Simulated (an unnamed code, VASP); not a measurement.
# ZnO (zincite) in two plane-wave programs, part 2 of 3

Wanted: the spread between two codes on one cell, functional and k mesh. The cell is taken from a series of runs on this material, whose earlier steps may have relaxed, scaled, displaced or heated it; both programs get it as it stands.

VASP 6.6.1 and the unnamed code.

So far: Starting point; the unnamed code: zone-centre phonons, LDA.

## 3. VASP: zone-centre phonons, LDA

Level of this step: LDA; plane waves and PAW (Zn, O) (VASP).

The same cell, functional (in two slightly different forms) and mesh now go to VASP, with its own data sets.

Lines of VASP's logs that name or quote its potential files are left out.

INCAR reads:

```
SYSTEM = ZnO
PREC = Accurate
ENCUT = 600
EDIFF = 1E-08
NELM = 120
ISMEAR = 0
SIGMA = 0.01
LREAL = .FALSE.
ALGO = Normal
GGA = PW92
NBANDS = 24
LORBIT = 11
LWAVE = .FALSE.
LCHARG = .FALSE.
ISIF = 2
IBRION = 8
LEPSILON = .TRUE.
LASPH = .TRUE.
GGA_COMPAT = .FALSE.
EFERMI = MIDGAP
KPAR = 2
```

POSCAR reads:

```
ZnO
1.0
    3.2186234169      0.0000000000      0.0000000000
   -1.6093117084      2.7874096443      0.0000000000
    0.0000000000      0.0000000000      5.2031496252
Zn O
2 2
Direct
    0.3333333334      0.6666666668      0.5002538523
    0.6666666668      0.3333333334      0.0002538523
    0.6666666668      0.3333333334      0.3787561477
    0.3333333334      0.6666666668      0.8787561477
```

KPOINTS reads:

```
Automatic mesh
0
Gamma
9 9 6
0 0 0
```

Potentials, in the order of the species: Zn and O (LDA family, release 64).

Command:

```console
> mpirun -np 2 vasp_std
```

The log of the run:

```text
[banner, memory and clock lines left out]
running    2 mpi-ranks, on    1 nodes
 distrk:  each k-point on    1 cores,    2 groups
 distr:  one band on    1 cores,    1 groups

 POSCAR found type information on POSCAR ZnO
 POSCAR found :  2 types and       4 ions
|                                                                             |
|               ----> ADVICE to this user running VASP <----                  |
|                                                                             |
|     You enforced a specific xc type in the INCAR file but a different       |
|     [... a line on the potential file left out ...]
|     I HOPE YOU KNOW WHAT YOU ARE DOING!                                     |
|                                                                             |

 LDA part: xc-table for (Slater(with rela. corr.)+PW92), standard interpolation
 POSCAR, INCAR and KPOINTS ok, starting setup
 FFT: planning ... GRIDC
 FFT: planning ... GRID_SOFT
 FFT: planning ... GRID
 WAVECAR not read
 entering main loop
       N       E                     dE             d eps       ncg     rms          rms(c)
DAV:   1     0.300994187698E+03    0.30099E+03   -0.20396E+04  2328   0.242E+03
DAV:   2     0.575806017143E+01   -0.29524E+03   -0.28050E+03  2496   0.456E+02
DAV:   3    -0.237475499995E+02   -0.29506E+02   -0.29263E+02  2688   0.148E+02
DAV:   4    -0.242422469364E+02   -0.49470E+00   -0.49438E+00  2576   0.200E+01
DAV:   5    -0.242453685897E+02   -0.31217E-02   -0.31216E-02  2728   0.154E+00    0.149E+01
DAV:   6    -0.210950316409E+02    0.31503E+01   -0.84061E+00  4000   0.666E+01    0.950E+00
DAV:   7    -0.212282124401E+02   -0.13318E+00   -0.25195E+00  2448   0.178E+01    0.557E+00
DAV:   8    -0.212180949298E+02    0.10118E-01   -0.68132E-01  3088   0.765E+00    0.170E+00
DAV:   9    -0.211633865030E+02    0.54708E-01   -0.13046E-01  3488   0.715E+00    0.339E-01
DAV:  10    -0.211657738129E+02   -0.23873E-02   -0.41712E-02  2368   0.147E+00    0.101E-01
DAV:  11    -0.211656845078E+02    0.89305E-04   -0.65402E-04  2920   0.276E-01    0.221E-02
DAV:  12    -0.211656844777E+02    0.30068E-07   -0.60512E-05  2712   0.229E-01    0.764E-03
DAV:  13    -0.211656869330E+02   -0.24553E-05   -0.91810E-06  3584   0.787E-02    0.126E-02
DAV:  14    -0.211656846551E+02    0.22779E-05   -0.48090E-06  2880   0.200E-02    0.314E-03
DAV:  15    -0.211656846237E+02    0.31422E-07   -0.54394E-07  2472   0.588E-03    0.163E-03
DAV:  16    -0.211656845835E+02    0.40170E-07   -0.88502E-08  2872   0.250E-03    0.493E-04
DAV:  17    -0.211656845762E+02    0.72723E-08   -0.12444E-08  1368   0.177E-03
   1 F= -.21165685E+02 E0= -.21165685E+02  d E =0.000000E+00
 Linear response reoptimize wavefunctions to high precision
DAV:   1    -0.211656845758E+02    0.44747E-09   -0.14301E-08  2488   0.149E-03
DAV:   2    -0.211656845758E+02   -0.77307E-10   -0.12408E-10  1296   0.924E-05
 Linear response G [H, r] |phi>, progress :
  Direction:   1
       N       E                     dE             d eps       ncg     rms
RMM:   1    -0.882206408929E+02   -0.88221E+02    0.38250E+02  4736   0.112E+02
 LRF_COMMUTATOR internal error: the vector H(1)-e(1) S(1) |phi(0)> is not orthog
 onal to |phi(0)> (-1.061900010003725E-004,-7.816490510403895E-014)
 LRF_COMMUTATOR internal error: the vector H(1)-e(1) S(1) |phi(0)> is not orthog
 onal to |phi(0)> (1.061900010456418E-004,4.916206330918271E-014)
RMM:   2    -0.928848771810E+02   -0.46642E+01   -0.10827E+01  3322   0.383E+01
 LRF_COMMUTATOR internal error: the vector H(1)-e(1) S(1) |phi(0)> is not orthog
 LRF_COMMUTATOR internal error: the vector H(1)-e(1) S(1) |phi(0)> is not orthog
 onal to |phi(0)> (1.061900010389527E-004,5.692668558765490E-014)
RMM:   3    -0.934437246707E+02   -0.55885E+00   -0.98922E-01  4054   0.786E+00
RMM:   4    -0.934528417255E+02   -0.91171E-02    0.37359E-02  3888   0.114E+00
RMM:   5    -0.934580529060E+02   -0.52112E-02    0.55715E-03  4158   0.262E-01
RMM:   6    -0.934586247141E+02   -0.57181E-03    0.11882E-03  4079   0.483E-02
RMM:   7    -0.934587334306E+02   -0.10872E-03    0.16766E-04  4207   0.123E-02
RMM:   8    -0.934587488682E+02   -0.15438E-04    0.18682E-05  4029   0.333E-03
RMM:   9    -0.934587509919E+02   -0.21238E-05    0.57775E-06  3239   0.124E-03
RMM:  10    -0.934587508409E+02    0.15103E-06    0.18191E-05  2655   0.725E-04
RMM:  11    -0.934587507389E+02    0.10195E-06    0.26488E-06  2372   0.577E-04
RMM:  12    -0.934587507507E+02   -0.11745E-07    0.61639E-06  2104   0.555E-04
RMM:  13    -0.934587507320E+02    0.18711E-07   -0.11197E-05  2048   0.532E-04
RMM:  14    -0.934587507531E+02   -0.21111E-07    0.58660E-06  1985   0.541E-04
 Linear response G [H, r] |phi>, progress :
  Direction:   2
       N       E                     dE             d eps       ncg     rms
[...]
Linear response to external field, progress :
  Direction:   1
       N       E                     dE             d eps       ncg     rms          rms(c)
RMM:   1    -0.527104972762E+00   -0.52710E+00   -0.24603E+00  8683   0.480E+00
RMM:   2    -0.646480200807E+00   -0.11938E+00   -0.97684E-03 10974   0.118E+00    0.115E+00
RMM:   3    -0.637957902984E+00    0.85223E-02   -0.62914E-03 10912   0.541E-01    0.638E-01
RMM:   4    -0.647657837447E+00   -0.96999E-02   -0.80263E-03 11057   0.646E-01    0.463E-02
[...]
RMM:   7    -0.618352396803E+00   -0.77598E-04   -0.10605E-06  3950   0.723E-03    0.203E-03
RMM:   8    -0.618381109952E+00   -0.28713E-04    0.28654E-08  4048   0.203E-03    0.272E-04
RMM:   9    -0.618381629744E+00   -0.51979E-06    0.30660E-08  3902   0.462E-04    0.120E-04
RMM:  10    -0.618381719962E+00   -0.90218E-07    0.17622E-08  3262   0.155E-04    0.195E-05
RMM:  11    -0.618381956884E+00   -0.23692E-06    0.58734E-09  1921   0.516E-05    0.688E-06
 change of polarisation eV/A/(eV/A) component  3 :    -0.107    -0.080     1.195
 dielectric tensor                  component  3 :    -0.413    -0.311     5.631
 Linear response DOF=           4
 Linear response progress:
  Degree of freedom:   1/  4
       N       E                     dE             d eps       ncg     rms          rms(c)
RMM:   1    -0.210907522052E+00   -0.21091E+00    0.26422E-02 20953   0.252E+00
RMM:   2    -0.209315475950E+00    0.15920E-02   -0.39845E-03 17251   0.607E-01    0.206E-01
RMM:   3    -0.209041952699E+00    0.27352E-03   -0.17260E-04 20490   0.979E-02    0.122E-01
RMM:   4    -0.208593321582E+00    0.44863E-03   -0.14811E-05 20164   0.356E-02    0.383E-03
RMM:   5    -0.208579519870E+00    0.13802E-04   -0.13759E-06 21267   0.580E-03    0.128E-03
RMM:   6    -0.208575631933E+00    0.38879E-05   -0.23299E-07 19948   0.172E-03    0.291E-04
RMM:   7    -0.208574819982E+00    0.81195E-06    0.57728E-08 21267   0.443E-04    0.726E-05
RMM:   8    -0.208574523653E+00    0.29633E-06    0.41905E-08 20689   0.779E-05    0.219E-05
RMM:   9    -0.208574538955E+00   -0.15302E-07   -0.26412E-10 21337   0.246E-05    0.854E-06
RMM:  10    -0.208574540713E+00   -0.17583E-08    0.17858E-09 20989   0.945E-06    0.100E-06
 first order change of Fermi-energy   0.83655E-01
 force on displaced ion       1 direction 1 :  -7.677   0.001   0.000
 Born effective charge ion    1 direction 1 :   2.105  -0.000  -0.000
 Linear response progress:
  Degree of freedom:   2/  4
       N       E                     dE             d eps       ncg     rms          rms(c)
RMM:   1    -0.221918172858E+00   -0.22192E+00    0.27385E-02  5327   0.259E+00
RMM:   2    -0.218361435335E+00    0.35567E-02   -0.39154E-03  4357   0.662E-01    0.200E-01
RMM:   3    -0.217959306935E+00    0.40213E-03   -0.31132E-04  4879   0.128E-01    0.122E-01
RMM:   4    -0.217473416511E+00    0.48589E-03   -0.18429E-04  5096   0.898E-02    0.347E-02
RMM:   5    -0.217357403195E+00    0.11601E-03    0.30277E-06  4646   0.250E-02    0.546E-03
RMM:   6    -0.217363731642E+00   -0.63284E-05   -0.31309E-06  5396   0.720E-03    0.265E-03
RMM:   7    -0.217367910708E+00   -0.41791E-05    0.70604E-07  4823   0.346E-03    0.737E-04
RMM:   8    -0.217368395995E+00   -0.48529E-06   -0.16635E-07  5355   0.105E-03    0.211E-04
RMM:   9    -0.217368571810E+00   -0.17582E-06   -0.10441E-08  5255   0.290E-04    0.589E-05
RMM:  10    -0.217368754767E+00   -0.18296E-06    0.93630E-09  4919   0.958E-05    0.172E-05
RMM:  11    -0.217368749431E+00    0.53362E-08   -0.16327E-08  5426   0.374E-05    0.341E-06
 first order change of Fermi-energy  -0.13753E+00
 force on displaced ion       1 direction 3 :  -0.000  -0.000 -11.683
 Born effective charge ion    1 direction 3 :   0.000   0.000   2.153
 Linear response progress:
  Degree of freedom:   3/  4
       N       E                     dE             d eps       ncg     rms          rms(c)
RMM:   1    -0.359986004189E+00   -0.35999E+00    0.55446E-01 25936   0.415E+00
RMM:   2    -0.351208752502E+00    0.87773E-02   -0.10493E-02 16844   0.107E+00    0.223E-01
RMM:   3    -0.352388166509E+00   -0.11794E-02   -0.93742E-04 19653   0.238E-01    0.125E-01
RMM:   4    -0.353706756764E+00   -0.13186E-02   -0.30150E-04 17120   0.109E-01    0.160E-02
RMM:   5    -0.353699742044E+00    0.70147E-05   -0.14926E-05 20660   0.265E-02    0.348E-03
RMM:   6    -0.353622275593E+00    0.77466E-04   -0.83040E-07 17467   0.641E-03    0.986E-04
RMM:   7    -0.353620818847E+00    0.14567E-05   -0.11845E-07 20911   0.179E-03    0.368E-04
RMM:   8    -0.353618773245E+00    0.20456E-05    0.10700E-08 20619   0.379E-04    0.694E-05
RMM:   9    -0.353617622421E+00    0.11508E-05   -0.50507E-09 18590   0.100E-04    0.219E-05
RMM:  10    -0.353617965830E+00   -0.34341E-06    0.45871E-09 18555   0.452E-05    0.462E-06
RMM:  11    -0.353618060569E+00   -0.94740E-07   -0.78690E-09 20724   0.155E-05    0.320E-06
RMM:  12    -0.353618040566E+00    0.20003E-07   -0.43257E-09 18304   0.479E-06    0.730E-07
RMM:  13    -0.353618036068E+00    0.44982E-08   -0.24134E-09 10705   0.163E-06    0.228E-07
 first order change of Fermi-energy  -0.55629E-01
 force on displaced ion       3 direction 1 :  -8.314  -0.000   0.000
 Born effective charge ion    3 direction 1 :  -2.115   0.000   0.000
 Linear response progress:
  Degree of freedom:   4/  4
       N       E                     dE             d eps       ncg     rms          rms(c)
RMM:   1    -0.379178764863E+00   -0.37918E+00    0.55590E-01  6528   0.410E+00
RMM:   2    -0.369510548180E+00    0.96682E-02   -0.10661E-02  4205   0.109E+00    0.313E-01
RMM:   3    -0.370488024034E+00   -0.97748E-03   -0.12998E-03  4549   0.272E-01    0.159E-01
RMM:   4    -0.371562032412E+00   -0.10740E-02   -0.39046E-04  4315   0.126E-01    0.363E-02
RMM:   5    -0.371685030034E+00   -0.12300E-03   -0.21471E-05  5068   0.312E-02    0.101E-02
RMM:   6    -0.371573613646E+00    0.11142E-03   -0.49306E-06  4509   0.167E-02    0.180E-03
RMM:   7    -0.371592819270E+00   -0.19206E-04   -0.10746E-06  4701   0.465E-03    0.593E-04
RMM:   8    -0.371594826388E+00   -0.20071E-05   -0.20677E-07  4814   0.135E-03    0.372E-04
RMM:   9    -0.371590598270E+00    0.42281E-05    0.54889E-08  4577   0.422E-04    0.547E-05
RMM:  10    -0.371589764911E+00    0.83336E-06    0.89451E-09  5036   0.153E-04    0.288E-05
RMM:  11    -0.371590227094E+00   -0.46218E-06   -0.82155E-09  4492   0.519E-05    0.757E-06
RMM:  12    -0.371590109952E+00    0.11714E-06    0.16131E-09  4814   0.178E-05    0.273E-06
RMM:  13    -0.371590128410E+00   -0.18458E-07   -0.14190E-09  4629   0.686E-06    0.167E-06
RMM:  14    -0.371590148912E+00   -0.20502E-07    0.42750E-10  4262   0.323E-06    0.627E-07
RMM:  15    -0.371590146679E+00    0.22329E-08   -0.21231E-10  2387   0.133E-06    0.165E-07
 first order change of Fermi-energy   0.13736E+00
 force on displaced ion       3 direction 3 :   0.000  -0.000 -11.756
 Born effective charge ion    3 direction 3 :  -0.000   0.000  -2.159
 Born effective charges drift removed
 Linear response finished
```

## A fault in the set-up: too coarse a k mesh for the dielectric tensor

The dielectric tensor of VASP's phonon run in step 3 comes from a 9×9×6 mesh. It converges far more slowly with the k mesh than the energy does, because the transitions with the least energy weigh most and often lie in a small part of the zone. VASP doesn't warn of that, so only denser meshes can show it.

The rerun has a denser mesh (without the modes, to save time). Changes to INCAR:

```diff
-IBRION = 8
-KPAR = 2
+KPAR = 1
```

KPOINTS:

```
Automatic mesh
0
Gamma
27 27 18
0 0 0
```

VASP rounds the bands to 32 for these ranks. The runs side by side:

| run | k mesh | ε∞ zz |
| --- | --- | --- |
| first run | 9×9×6 | 5.631 |
| the same again | 9×9×6 | 5.631 |
| test | 14×14×9 | 5.204 |
| test | 18×18×12 | 5.150 |
| rerun | 27×27×18 | 5.138 |

The last step of the series changes these results by at most 0.013 in ε∞, which is about how well the rerun is converged in this setting. The first run was on 2 MPI ranks of AMD EPYC 9B14 (Zen 4), shared host. The new runs used another build of VASP 6.6.1, on 16 MPI ranks of AMD EPYC (Zen 4) in a virtual machine, shared host.

ε∞ zz goes from 5.631 to 5.138 (-8.8 %). These values supersede the first ones. Other numbers and conclusions above still rest on the first settings, and may be off too.

[end of part 2 of 3]

[Lines on the potential files, build, host, timing and source positions are cut from VASP's logs without a mark.]

[Logs are printed without paths, hosts, clocks, repeated set-up lines and the standing remarks that a program may print on its own settings, such as how far it seeks lower states.]

[Hosts, paths, dates, database ids (printed as entryN), source tags and the programs' standing remarks are cut or masked in the printed files.]

[VASP runs that did not converge can be left out without a line of their own.]
